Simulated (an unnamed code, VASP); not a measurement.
# Si3C in VASP and in the unnamed code

Contents of INCAR:

```
SYSTEM = Si3C
ALGO = Normal
EDIFF = 1E-6
EDIFFG = -0.04
ENCUT = 600
GGA = PE
IBRION = 2
ISIF = 3
ISMEAR = 0
LASPH = .TRUE.
LCHARG = .FALSE.
LREAL = .FALSE.
LWAVE = .FALSE.
NELM = 60
NSW = 90
PREC = Accurate
SIGMA = 0.1
```

File KPOINTS:

```
k-points
0
G
  6 4 4
  0 0 0
```

POSCAR

```
Si3C
1.0
    2.7434356100      0.0000000000      0.0000000000
    0.0000000000      3.8798038500      0.0000000000
    0.0000000000      0.0000000000      5.4868712200
Si C
3 1
Direct
    0.0000000000      0.0000000000      0.7500000000
    0.5000000000      0.5000000000      0.0000000000
    0.0000000000      0.0000000000      0.2500000000
    0.5000000000      0.5000000000      0.5000000000
```

Input for the unnamed code:

```yaml
crystal:
  lattice:
    - [2.74343561, 0.0, 0.0]
    - [0.0, 3.87980385, 0.0]
    - [0.0, 0.0, 5.48687122]
  atoms:
    - { symbol: Si, position: [0.0, 0.0, 0.75] }
    - { symbol: Si, position: [0.5, 0.5, 0.0] }
    - { symbol: Si, position: [0.0, 0.0, 0.25] }
    - { symbol: C, position: [0.5, 0.5, 0.5] }
basis:
  ecutwfc: 420
kpoints:
  mp_grid: { grid: [6, 4, 4] }
hamiltonian:
  xc: pbe
scf:
  occupations: { method: gaussian, width: 0.1 }
  lower_state_search: "off"
output:
  forces: true
  stress: true
  eigenvalues: true
relax:
  adjacent_minimum: "off"
  f_tol: 0.04
  max_steps: 70
  cell: { stress_tol: 0.4 }
```

Alike in both runs: task relaxation of cell and atoms; functional PBE; k mesh 6 × 4 × 4; occupations gaussian, width 0.1 eV; no spin polarisation.

```csv
,VASP,unnamed code
version,VASP 6.6.1,unnamed code
potentials or method,"VASP PAW PBE potentials, release 64 (Si, C), cutoff 600 eV","scalar-relativistic, plane waves, PAW"
valence electrons in the cell,16,16
```

VASP gave:

| Item | Value |
| --- | --- |
| gap on the k mesh at the Fermi level, each at its own relaxed structure (eV) | none |
| relaxed volume (Å³/atom) | 11.58 |
| relaxed length of the cell vector where the two differ most in proportion (Å) | 2.814 |

Question: Estimate the unnamed code's values.

Answer: gap on the k mesh at the Fermi level, each at its own relaxed structure (eV): none; relaxed volume (Å³/atom): 11.50; relaxed length of the cell vector where the two differ most in proportion (Å): 2.773.

A gap of «none» marks a metal or a gap that the smearing closes.

The k mesh is coarse, so the values compare programs but aren't converged. Noted on VASP's run: the volume moved by over 15 %; too few bands were computed for a metal, which may touch its energy and stress.

Cost of the runs:

|  | VASP | unnamed code |
| --- | --- | --- |
| wall time | not given | 57 s |
| run on | 1 core | 1 thread |
| processor | Intel Xeon Platinum 8488C (Sapphire Rapids) | Intel Xeon at 2.5 GHz (Skylake/Cascade Lake) |
| launch command | `mpirun -np 1 vasp_std > vasp.out` | `dft run input.yaml --threads 1 --pin off --max-ram 2560MiB --backend cpu --events-out ev --progress --plain --runs-dir out` |

Each time is that of a single run on a host shared with other jobs, which can slow it. The unnamed code's time covers its whole relaxation, of 15 steps. The unnamed code was a development build.

Follow-up:

There is a warning in the output of the VASP run above:

```
Your highest band is occupied at some k-points! Unless you are
performing a calculation for an insulator or semiconductor, without
unoccupied bands, you have included TOO FEW BANDS!! Please increase
the parameter NBANDS in file INCAR to ensure that the highest band
is unoccupied at all k-points. It is always recommended to include
a few unoccupied bands to accelerate the convergence of
molecular-dynamics runs (even for insulators or semiconductors),
since the presence of unoccupied bands improves wavefunction
prediction and helps to suppress 'band-crossings'.
```

With 12 bands the highest one wasn't always empty. A run without an empty band can't tell whether further states should be occupied, and if they should, its results are off.

The run was repeated with this line in the INCAR, all else as before:

```
NBANDS = 18
```

The warning no longer appears.

|  | first run | second run |
| --- | --- | --- |
| relaxed volume per atom (Å³) | 11.58 | 11.51 |
| relaxed length of the first cell vector (Å) | 2.814 | 2.775 |

The relaxed cell differs a little between the runs, which may also reflect where each relaxation stopped.

Both runs used VASP 6.6.1, the later one in a build with local bug fixes that don't change this comparison.
